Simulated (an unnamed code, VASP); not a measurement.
# Ca16O15: VASP beside the unnamed code

Aim: how closely do two programs agree when they are given the same cell, functional and k mesh? The cell is taken from a series of runs on this material, whose earlier steps may have relaxed or scaled it; both programs get it as it stands.

Program: the unnamed code. Level of theory: plane waves, with VASP 6.6.1 beside it; G0W0 gap at PBE. Results are calculated unless marked as measured.

### Step 1. The starting structure

The cell holds 31 atoms: 16 Ca and 15 O. Its edges and angles: a = 8.336 Å, b = 8.336 Å, c = 8.336 Å, α = 109.5°, β = 109.5°, γ = 109.5°. It derives from CaO. Nearest the centre at fractional (0.500, 0.500, 0.500): Ca4 at 2.58 Å, Ca2 at 2.58 Å, Ca5 at 2.58 Å, Ca16 at 2.58 Å, Ca6 at 2.58 Å, Ca13 at 2.58 Å, O30 at 3.36 Å, O21 at 3.36 Å. The cell carries charge +2.

### Step 2. The unnamed code: G0W0 gap, PBE

The unnamed code runs on its PAW soft_1 files.

Quasiparticle shifts depend on high empty states and on the cores, so they are the hardest test of two PAW sets.

input.yaml reads:

```yaml
crystal:
  lattice:
    - [-4.813, 4.813, 4.813]
    - [4.813, -4.813, 4.813]
    - [4.813, 4.813, -4.813]
  atoms:
    - { symbol: Ca, position: [0.0, 0.0, 0.0] }
    - { symbol: Ca, position: [0.2324400698, 0.2324400698, 0.5] }
    - { symbol: Ca, position: [0.5, 0.5, 0.0] }
    - { symbol: Ca, position: [0.7675599302, 0.7675599302, 0.5] }
    - { symbol: Ca, position: [0.2324400698, 0.5, 0.2324400698] }
    - { symbol: Ca, position: [0.5, 0.7675599302, 0.7675599302] }
    - { symbol: Ca, position: [0.75, 0.0, 0.25] }
    - { symbol: Ca, position: [0.0, 0.25, 0.75] }
    - { symbol: Ca, position: [0.5, 0.0, 0.5] }
    - { symbol: Ca, position: [0.75, 0.25, 0.0] }
    - { symbol: Ca, position: [0.0, 0.5, 0.5] }
    - { symbol: Ca, position: [0.25, 0.75, 0.0] }
    - { symbol: Ca, position: [0.7675599302, 0.5, 0.7675599302] }
    - { symbol: Ca, position: [0.0, 0.75, 0.25] }
    - { symbol: Ca, position: [0.25, 0.0, 0.75] }
    - { symbol: Ca, position: [0.5, 0.2324400698, 0.2324400698] }
    - { symbol: O, position: [0.7467828529, 0.7467828529, -0.0064342942] }
    - { symbol: O, position: [0.0, 0.0, 0.5] }
    - { symbol: O, position: [0.2532171471, 0.2532171471, 0.0064342942] }
    - { symbol: O, position: [0.7467828529, -0.0064342942, 0.7467828529] }
    - { symbol: O, position: [0.0064342942, 0.2532171471, 0.2532171471] }
    - { symbol: O, position: [0.2532171471, 0.5, 0.7467828529] }
    - { symbol: O, position: [0.5, 0.7467828529, 0.2532171471] }
    - { symbol: O, position: [0.0, 0.5, 0.0] }
    - { symbol: O, position: [0.2532171471, 0.7467828529, 0.5] }
    - { symbol: O, position: [0.5, 0.0, 0.0] }
    - { symbol: O, position: [0.7467828529, 0.2532171471, 0.5] }
    - { symbol: O, position: [0.2532171471, 0.0064342942, 0.2532171471] }
    - { symbol: O, position: [0.5, 0.2532171471, 0.7467828529] }
    - { symbol: O, position: [0.7467828529, 0.5, 0.2532171471] }
    - { symbol: O, position: [-0.0064342942, 0.7467828529, 0.7467828529] }
total_charge: 2
kpoints:
  mp_grid: { grid: [2, 2, 2] }
hamiltonian:
  xc: pbe
  pseudopotentials: { kind: paw, paw: { folder: soft_1 } }
scf:
  occupations: { method: fixed }
gw:
  n_empty_bands: 209
  ecut_chi: 50
  qp_bands: [v5, c5]
  qp_kpoints: band_edges
  screening: { model: contour_deformation }
```

Run with:

```console
dft run input.yaml --threads 8 --pin off --max-ram 17510MiB --backend cpu --events-out ev --progress --plain --runs-dir out
```

Numbers of over 12 decimals in the logs are rounded to 6 here.

What it wrote:

```text
Engine: dft, aarch64-unknown-linux-gnu
Pseudopotentials: kind: paw
Pseudopotential: Ca, paw, valence charge 10, recommended cutoff 420 eV (normal), soft_1/Ca.paw
Pseudopotential: O, paw, valence charge 6, recommended cutoff 420 eV (normal), soft_1/O.paw
Functional definition: PBE
  parameter kappa = 0.804
  parameter beta = 0.066725
  exchange = pbe_x(kappa = kappa, mu = beta*pi^2/3)
  correlation = pbe_c(beta = beta)
Crystal: 31 atoms, lattice volume = 445.972 Å³
Basis set: ecut = 420 eV, 8685 PW (Γ)
Bands: 155, of which v1, the nominal top of the filled ones, is band 124 counted from 1 (123 counted from 0)
Symmetry: 48 space group operations
Space group: Im-3m (ITA 229), of the structure as read, at distance tolerance 7.6e-5 Å
k-points: 3 of 8
Non-local potential: Ca, projectors of the file, l = 0: 3, l = 1: 2, l = 2: 2
Non-local potential: O, projectors of the file, l = 0: 2, l = 1: 2, l = 2: 1
PAW form: soft (Blöchl's): semilocal exchange-correlation on the pseudo side does not see the compensation charge
PAW one-centre angular grid: Ca, 110 points (default); XC on 64 Gauss nodes
PAW one-centre angular grid: O, 110 points (default); XC on 64 Gauss nodes
Initial density: superposition of atomic densities (chi_scale 0.1, normalization cell, long waves kept (reshape's long-wave potential 0.12 eV rms))
Initial wavefunctions: pseudopotential atomic-orbital guess
Functional: x = pbe(κ = 0.804, μ = 0.219515), c = pbe(β = 0.066725)
SCF iter   1: F=—  HF=-37663.229331 eV  |F-HF|=—  |Δ(HF+E_count)|=         —  Δρ=9.63e-2  dr2=4.15e1  ethr=3.10e-3  ⟨swp⟩=4.0  Hψ=1511  notcnv=0  defer=82
preconditioner: auto → Resta (q_TF=auto, 2.474 Å⁻¹)  ε∞=3.3  [insulator: Δε(μ)=2.049 eV  Ē_g=17.030 eV  n_scr=134 (ndim 8)  ℏωp=25.8 eV  f_vac=0.000  ε∞_Penn≈3.3]
SCF iter   2: F=—  HF=-37653.620624 eV  |F-HF|=—  |Δ(HF+E_count)|=    9.61e0  Δρ=4.70e-2  dr2=1.12e1  ethr=3.10e-3  ⟨swp⟩=3.0  Hψ=992  notcnv=0  defer=75
SCF iter   3: F=—  HF=-37651.821204 eV  |F-HF|=—  |Δ(HF+E_count)|=    1.80e0  Δρ=1.98e-2  dr2=2.31e0  ethr=3.10e-3  ⟨swp⟩=2.0  Hψ=583  notcnv=0  defer=77
SCF iter   4: F=—  HF=-37651.682786 eV  |F-HF|=—  |Δ(HF+E_count)|=   1.38e-1  Δρ=7.01e-3  dr2=3.31e-1  ethr=9.32e-4  ⟨swp⟩=3.0  Hψ=892  notcnv=0  defer=76
SCF iter   5: F=—  HF=-37651.745420 eV  |F-HF|=—  |Δ(HF+E_count)|=   6.26e-2  Δρ=2.59e-3  dr2=3.23e-2  ethr=1.33e-4  ⟨swp⟩=2.7  Hψ=724  notcnv=0  defer=83
SCF iter   6: F=—  HF=-37651.748699 eV  |F-HF|=—  |Δ(HF+E_count)|=   3.28e-3  Δρ=9.27e-4  dr2=4.52e-3  ethr=1.30e-5  ⟨swp⟩=2.3  Hψ=582  notcnv=0  defer=83
SCF iter   7: F=—  HF=-37651.752088 eV  |F-HF|=—  |Δ(HF+E_count)|=   3.39e-3  Δρ=2.13e-4  dr2=3.64e-4  ethr=1.82e-6  ⟨swp⟩=3.0  Hψ=726  notcnv=0  defer=83
SCF iter   8: F=—  HF=-37651.752578 eV  |F-HF|=—  |Δ(HF+E_count)|=   4.90e-4  Δρ=6.00e-5  dr2=2.65e-5  ethr=1.47e-7  ⟨swp⟩=2.3  Hψ=720  notcnv=0  defer=79
SCF iter   9: F=—  HF=-37651.752630 eV  |F-HF|=—  |Δ(HF+E_count)|=   5.18e-5  Δρ=2.13e-5  dr2=2.73e-6  ethr=1.07e-8  ⟨swp⟩=2.0  Hψ=833  notcnv=0  defer=78
SCF iter  10: F=-37651.752632 eV  HF=-37651.752632 eV  |F-HF|=1.46e-7  |Δ(HF+E_count)|=   2.26e-6  Δρ=3.99e-6  dr2=5.33e-8  ethr=4.03e-11  ⟨swp⟩=18.7  Hψ=3485  notcnv=0
SCF 1 converged in 10 iterations: F = -37651.752632 eV  dr2 = 5.33e-8
  greatest PAW one-centre occupation: 0.995 electrons in one spin orbital (limit 2), on the Ca atom at site 5 (counted from 0), in its partial waves of l = 0
NSCF: frozen V_eff on 3 k-points
G₀W₀ screening: q 1/3
[... further progress lines ...]
NSCF: frozen V_eff on 1 k-points
SCF converged after 10 iterations
Free energy (F): -37651.752632 eV
Harris-Foulkes:  -37651.752632 eV  (|F-HF|=1.46e-7)
Internal energy: -37651.752632 eV  (E = F + TS)
E sigma→0 (E₀):  -37651.752632 eV
Fermi energy:    7.631120 eV
--- Per-component energies (eV) ---
  E_band       = -1660.601300
  E_kinetic    = 6614.209134
  E_local      = -14741.868029  (includes V_loc(G=0)·N_el)
  E_nonlocal   = 2222.708267
  E_hartree    = 4987.388869
  E_xc         = -3139.258358
  E_vxc        = -3936.189713  (∫ρ·V_xc dr)
  E_paw        = -16278.339528  (= ΣΔE_a)
  E_vpaw       = -1794.253683  (= ΣTr[D̂ρ^β])
  E_aug_tail   = 0.011417  (compensation charges beyond the density's cutoff)
  E_ewald      = -17316.604403
  E_smearing   = -0.000000  (= −TS)
  E_closure    = -0.000000  (closes the sum)
  E_deformation_potential = 37.773334  (in the stress; not in F)
  Σ components = -37651.752632   (vs F -37651.752632, Δ=0.00e0)
--- Band table (eV) ---
  k-point 0: bands = [... 120 lower, 7.3151, 7.6311, 7.6311, 7.6311, 9.6121, 11.3030, 11.3030, 11.3030, ... 27 higher]
  k-point 1: bands = [... 120 lower, 7.1287, 7.1402, 7.3563, 7.3945, 9.9385, 11.8899, 12.1861, 12.2083, ... 27 higher]
  k-point 2: bands = [... 120 lower, 7.4123, 7.4874, 7.4874, 7.4874, 9.7380, 12.2147, 12.2147, 12.2147, ... 27 higher]
--- G₀W₀: contour deformation, 6 samples at zero and on the imaginary axis and 2 off it, 8 q-points, 209 empty bands' worth ---
  eigenvalues of the whole cell's RPA ε∞ on this k-mesh (on a slab, of 1 + 4πα/V) = 3.6846, 3.6846, 3.6846; static W/v taken at q = 0 is 0.271398
  bands read: the sum over 333 bands ends inside a degenerate multiplet in 1 slot, whose members it reads at an even weight; the widest, k=0: bands 332 to 334 (counted from 1) at 2/3 each
  gw.qp_kpoints: band_edges: 3 of 3 stored k-points solved, in 1 pass; an edge of the gap read off the rows below is read off those points alone
  `?` marks the rows in doubt; gw_qp.tsv's column doubts and the gw_qp event give each row's grounds
    ik  band        ε_KS         Σx   Σc(E_QP)       V_xc       Z   E_QP_lin       E_QP  E_QP is
     0   120      7.3151   -25.0650     4.9035   -19.7251  0.7481     6.8750     6.8787  root
     0   121      7.3151   -25.0650     4.9035   -19.7251  0.7481     6.8750     6.8787  root
     0   122      7.6311   -25.3254     4.9373   -20.0210  0.7494     7.2615     7.2640  root
     0   123      7.6311   -25.3254     4.9373   -20.0210  0.7494     7.2615     7.2640  root
     0   124      7.6311   -25.3254     4.9373   -20.0210  0.7494     7.2615     7.2640  root
     0   125      9.6121    -4.9661    -3.2556    -8.8429  0.8069    10.2408    10.2333  root
     0   126     11.3030    -6.1905    -3.8569   -11.8587  0.8260    13.2036    13.1144  root ?
     0   127     11.3030    -6.1905    -3.8569   -11.8587  0.8260    13.2036    13.1144  root ?
     0   128     11.3030    -6.1905    -3.8569   -11.8587  0.8260    13.2036    13.1144  root ?
     0   129     12.8098    -7.5331    -3.6624   -12.4570  0.8071    14.0610    14.0713  root ?
     1   120      7.0980   -24.3900     4.7951   -19.1338  0.7480     6.6325     6.6368  root
     1   121      7.1287   -24.6321     4.9573   -19.2866  0.7441     6.7375     6.7406  root
     1   122      7.1402   -24.6169     4.9408   -19.2854  0.7442     6.7464     6.7495  root
     1   123      7.3563   -24.6516     4.8461   -19.3925  0.7490     6.9399     6.9433  root
     1   124      7.3945   -24.7714     4.8589   -19.5134  0.7492     6.9923     6.9954  root
     1   125      9.9385    -5.7385    -3.1019    -9.4883  0.7972    10.5957    10.5864  root
     1   126     11.8899    -6.4350    -3.9301   -12.1704  0.8162    13.7826    13.6952  root
     1   127     12.1861    -7.0328    -4.0149   -12.9709  0.8171    14.2636    14.1094  root ?
     1   128     12.2083    -6.7811    -3.8754   -12.3890  0.8084    14.0080    13.9409  root
     1   129     12.4056    -7.2456    -3.8912   -13.1883  0.8142    14.4992    14.4571  root ?
     2   120      7.4123   -24.9155     4.8822   -19.6317  0.7482     7.0076     7.0108  root
     2   121      7.4123   -24.9155     4.8822   -19.6317  0.7482     7.0076     7.0108  root
     2   122      7.4874   -25.1370     4.9401   -19.7999  0.7490     7.0873     7.0904  root
     2   123      7.4874   -25.1370     4.9401   -19.7999  0.7490     7.0873     7.0904  root
     2   124      7.4874   -25.1370     4.9401   -19.7999  0.7490     7.0873     7.0904  root
     2   125      9.7380    -5.1472    -3.2305    -9.0615  0.8020    10.4316    10.4218  root
     2   126     12.2147    -6.5432    -4.0572   -12.7079  0.8179    14.3569    14.3222  root
     2   127     12.2147    -6.5432    -4.0572   -12.7079  0.8179    14.3569    14.3222  root
     2   128     12.2147    -6.5432    -4.0572   -12.7079  0.8179    14.3569    14.3222  root
     2   129     12.3716    -6.5028    -3.9985   -12.5963  0.8207    14.4969    14.4666  root
```

Elapsed: 35 s, on 8 threads of Arm Neoverse V2, shared host; peak memory 2 GiB.

Reading the cycles: dr2 is the Hartree energy of the density residual (eV), the measure of convergence; HF is the Harris–Foulkes estimate of the energy, which meets the free energy F at convergence.

### Step 3. VASP: G0W0 gap, PBE

The same cell, functional and mesh now go to VASP, with its own data sets and cutoff.

Lines of VASP's logs that name or quote its potential files are left out.

INCAR reads:

```
SYSTEM = Ca16O15
PREC = Accurate
ENCUT = 440
ISMEAR = 0
SIGMA = 0.01
LREAL = Auto
GGA = PE
NELECT = 248
NBANDS = 333
ALGO = EVGW0
NELMGW = 1
ENCUTGW = 50
NOMEGA = 64
PRECFOCK = Fast
NBANDSGW = 132
LWAVE = .FALSE.
LCHARG = .FALSE.
```

POSCAR reads:

```
Ca16O15
1.0
   -4.8130000000      4.8130000000      4.8130000000
    4.8130000000     -4.8130000000      4.8130000000
    4.8130000000      4.8130000000     -4.8130000000
Ca O
16 15
Direct
    0.0000000000      0.0000000000      0.0000000000
    0.2324400698      0.2324400698      0.5000000000
    0.5000000000      0.5000000000      0.0000000000
    0.7675599302      0.7675599302      0.5000000000
    0.2324400698      0.5000000000      0.2324400698
    0.5000000000      0.7675599302      0.7675599302
    0.7500000000      0.0000000000      0.2500000000
    0.0000000000      0.2500000000      0.7500000000
    0.5000000000      0.0000000000      0.5000000000
    0.7500000000      0.2500000000      0.0000000000
    0.0000000000      0.5000000000      0.5000000000
    0.2500000000      0.7500000000      0.0000000000
    0.7675599302      0.5000000000      0.7675599302
    0.0000000000      0.7500000000      0.2500000000
    0.2500000000      0.0000000000      0.7500000000
    0.5000000000      0.2324400698      0.2324400698
    0.7467828529      0.7467828529      0.9935657058
    0.0000000000      0.0000000000      0.5000000000
    0.2532171471      0.2532171471      0.0064342942
    0.7467828529      0.9935657058      0.7467828529
    0.0064342942      0.2532171471      0.2532171471
    0.2532171471      0.5000000000      0.7467828529
    0.5000000000      0.7467828529      0.2532171471
    0.0000000000      0.5000000000      0.0000000000
    0.2532171471      0.7467828529      0.5000000000
    0.5000000000      0.0000000000      0.0000000000
    0.7467828529      0.2532171471      0.5000000000
    0.2532171471      0.0064342942      0.2532171471
    0.5000000000      0.2532171471      0.7467828529
    0.7467828529      0.5000000000      0.2532171471
    0.9935657058      0.7467828529      0.7467828529
```

KPOINTS reads:

```
Automatic mesh
0
Gamma
2 2 2
0 0 0
```

PAW data sets: Ca_sv_GW and O_GW (PBE family, release 64).

Run with:

```console
export OMP_NUM_THREADS=3
mpirun -np 1 vasp_std
```

What it wrote:

```text
[banner, memory and clock lines left out]
running    1 mpi-ranks, on    1 nodes
[...]
Offloading initialized ...    1 GPUs detected
[...]
|                                                                             |
|           W    W    AA    RRRRR   N    N  II  N    N   GGGG   !!!           |
|           W    W   A  A   R    R  NN   N  II  NN   N  G    G  !!!           |
|           W    W  A    A  R    R  N N  N  II  N N  N  G       !!!           |
|           W WW W  AAAAAA  RRRRR   N  N N  II  N  N N  G  GGG   !            |
|           WW  WW  A    A  R   R   N   NN  II  N   NN  G    G                |
|           W    W  A    A  R    R  N    N  II  N    N   GGGG   !!!           |
|                                                                             |
|     The default for ENCUTGWSOFT is different in this version of VASP.       |
|     please manually set ENCUTGWSOFT =50 in the INCAR file.                  |
|                                                                             |

[...]
144.738    0.000  176.740    0.000  227.511    0.000  320.172    0.000
 responsefunction array rank=     370
 LDA part: xc-table for (Slater+PW92), standard interpolation

 allocating  64 responsefunctions rank=   370
 shmem allocating  64 responsefunctions rank=   370
 response function shared by NCSHMEM nodes    1
 Doing            64  frequencies on each core in blocks of            64
NQ=   1    0.0000    0.0000    0.0000,
|.........|.........|.........|.........|.........|.........|.........|.........
 performed        678000 updates of chi_q(r,r)
 total number of BLAS operations        738.96 Gflops
NQ=   2    0.5000    0.0000    0.0000,
|.........|.........|.........|.........|.........|.........|.........|.........
 performed       1620000 updates of chi_q(r,r)
 total number of BLAS operations       1715.76 Gflops
NQ=   3    0.5000    0.5000    0.5000,
|.........|.........|.........|.........|.........|.........|.........|.........
 performed       2298000 updates of chi_q(r,r)
 total number of BLAS operations       2458.74 Gflops
 resolving degeneracies of screened two electron integrals

 calculate QP shifts <psi_nk| G(iteration)W_0 |psi_nk>: iteration 1
 entering main loop
[key lines of the parts left out:]
E-fermi :   5.6045
```

Parts of OUTCAR (step 3):

```text
 QP shifts <psi_nk| G(iteration)W_0 |psi_nk>: iteration 1
 for sc-GW calculations column KS-energies equals QP-energies in previous step
 and V_xc(KS)=  KS-energies - (<T + V_ion + V_H > + <T+V_H+V_ion>^1  + <V_x>^1)
 k-point   1 :       0.0000    0.0000    0.0000
  band No.  KS-energies  QP-energies   sigma(KS)   V_xc(KS)     V^pw_x(r,r')   Z            occupation Imag(sigma)
    ...
    121       4.2930       3.8165     -19.2593     -18.6180     -23.9416       0.7430       2.0000       0.1850
    122       4.6137       4.2050     -19.5052     -18.9575     -24.2420       0.7461       2.0000       0.1812
    123       4.6137       4.2050     -19.5052     -18.9575     -24.2420       0.7461       2.0000       0.1812
    124       4.6137       4.2050     -19.5052     -18.9575     -24.2420       0.7461       2.0000       0.1812
    125       6.5952       7.2330      -7.4203      -8.2154      -4.3388       0.8022       0.0000      -0.1301
    126       8.2861      10.2007      -8.9430     -11.2741      -5.5942       0.8213       0.0000      -0.1143
    127       8.2861      10.2007      -8.9430     -11.2741      -5.5942       0.8213       0.0000      -0.1143
    128       8.2861      10.2007      -8.9430     -11.2741      -5.5942       0.8213       0.0000      -0.1143
    ...

[... 3 further parts left out ...]
[key lines of the parts left out:]
E-fermi :   5.6045
```

The cell is charged against a uniform background.

### Step 4. Comparison

Known differences besides the PAW data sets themselves: fixed occupations in the unnamed code, narrow Gaussian smearing in VASP; the cutoff is 420 eV in the unnamed code and 440 eV in VASP (PREC = Accurate, projectors in real space); VASP leaves aspherical gradient terms in its spheres out (LASPH is not set), the unnamed code keeps them; the unnamed code integrates over frequency by contour deformation, VASP on a grid of NOMEGA points. Total energies have different zeros and are not compared.

The two programs side by side:

```csv
quantity,unnamed code,VASP,difference
G0W0 gap on the mesh (eV),2.97,3.03,-0.06
PBE gap under it (eV),1.98,1.98,0.00
```

### Step 5. Results

- difference in G0W0 gap on the mesh (G0W0 gap, PBE): -0.059 eV

The difference in G0W0 gap on the mesh is -0.059 eV (G0W0 gap, PBE), within the 0.15 eV picked in this series as the mark of a large difference. How closely two codes agree says nothing of how well the functional describes the real material.

### Rerun on a finer frequency grid

The frequency grid of VASP's run of step 3 drew no warning, which doesn't mean that it is fine enough. The input set NOMEGA = 64 and nothing else about the grid, which reaches 320 eV with a spacing of 0.80 eV near 10 eV. Unless CSHIFT is set, fewer frequencies also mean a wider broadening of the response, and a wide broadening shifts the quasiparticle levels.

The rerun takes more frequencies, sets the end of the grid's dense part (OMEGAMAX), and fixes CSHIFT so that grid and broadening can be tested one at a time. After a fresh ground state and empty bands, the GW step runs with these changes:

```diff
-NOMEGA = 64
+NOMEGA = 384
+MAXMEM = 1400
+OMEGAMAX = 30
+CSHIFT = 0.2
```

MAXMEM only caps each rank's memory. Started by `mpirun -np 9 vasp_std`, it gives these band edges in OUTCAR:

```text
 k-point   1 :       0.0000    0.0000    0.0000
  band No.  KS-energies  QP-energies   sigma(KS)   V_xc(KS)     V^pw_x(r,r')   Z            occupation Imag(sigma)
    ...
    124       4.6137       4.2218     -19.4825     -18.9573     -24.2420       0.7464       2.0000       0.0578
    125       6.5952       7.2086      -7.4486      -8.2155      -4.3388       0.7998       0.0000      -0.0412
```

One finer run alone wouldn't show convergence, so it is part of a series:

| run | NOMEGA | OMEGAMAX (eV) | CSHIFT (eV) | spacing near 10 eV (eV) | gap (eV) |
| --- | --- | --- | --- | --- | --- |
| first run | 64 | default | default | 0.80 | 3.028 |
| the same again | 64 | default | default | 0.80 | 3.028 |
| test | 192 | 30 | 0.4 | 0.30 | 3.006 |
| test | 192 | 30 | 0.2 | 0.30 | 2.984 |
| rerun | 384 | 30 | 0.2 | 0.15 | 2.987 |

Doubling the grid from 192 to 384 points moves the gap by 3 meV. Halving the broadening from 0.4 to 0.2 eV moves it by 22 meV. That leaves about 0.02 eV of doubt from the frequency integration. The first run was on 1 × NVIDIA H100 80GB HBM3 (shared with other runs) with 1 MPI rank × 3 threads of AMD EPYC 7R13 (Zen 3), shared host. The new runs used another build of VASP 6.6.1, on 9 MPI ranks of AMD EPYC (Zen 4) in a virtual machine, shared host.

The quasiparticle gap on this mesh is 2.99 eV, not 3.03 eV: the first grid put it 0.04 eV (1 %) too high. The GW correction to the starting gap is +1.01 eV in place of +1.05 eV. Anything else that rests on VASP's first quasiparticle levels still carries the first grid's error. Convergence in the bands, the response cutoff and the k mesh is a separate matter, which this test doesn't settle.

Beside the unnamed code, whose run is unchanged:

| quantity (eV) | unnamed code | VASP, first | VASP, rerun | difference, first | difference, rerun |
| --- | --- | --- | --- | --- | --- |
| G0W0 gap | 2.97 | 3.03 | 2.99 | -0.06 | -0.02 |

The two programs' G0W0 gaps were 0.06 eV apart, and now are 0.02 eV apart. Most of the first difference came from VASP's frequency grid.

[Lines on the potential files, build, host, timing and source positions are cut from VASP's logs without a mark.]

[Logs are printed without paths, hosts, clocks, repeated set-up lines and the standing remarks that a program may print on its own settings, such as how far it seeks lower states.]

[Hosts, paths, dates, database ids (printed as entryN), source tags and the programs' standing remarks are cut or masked in the printed files.]
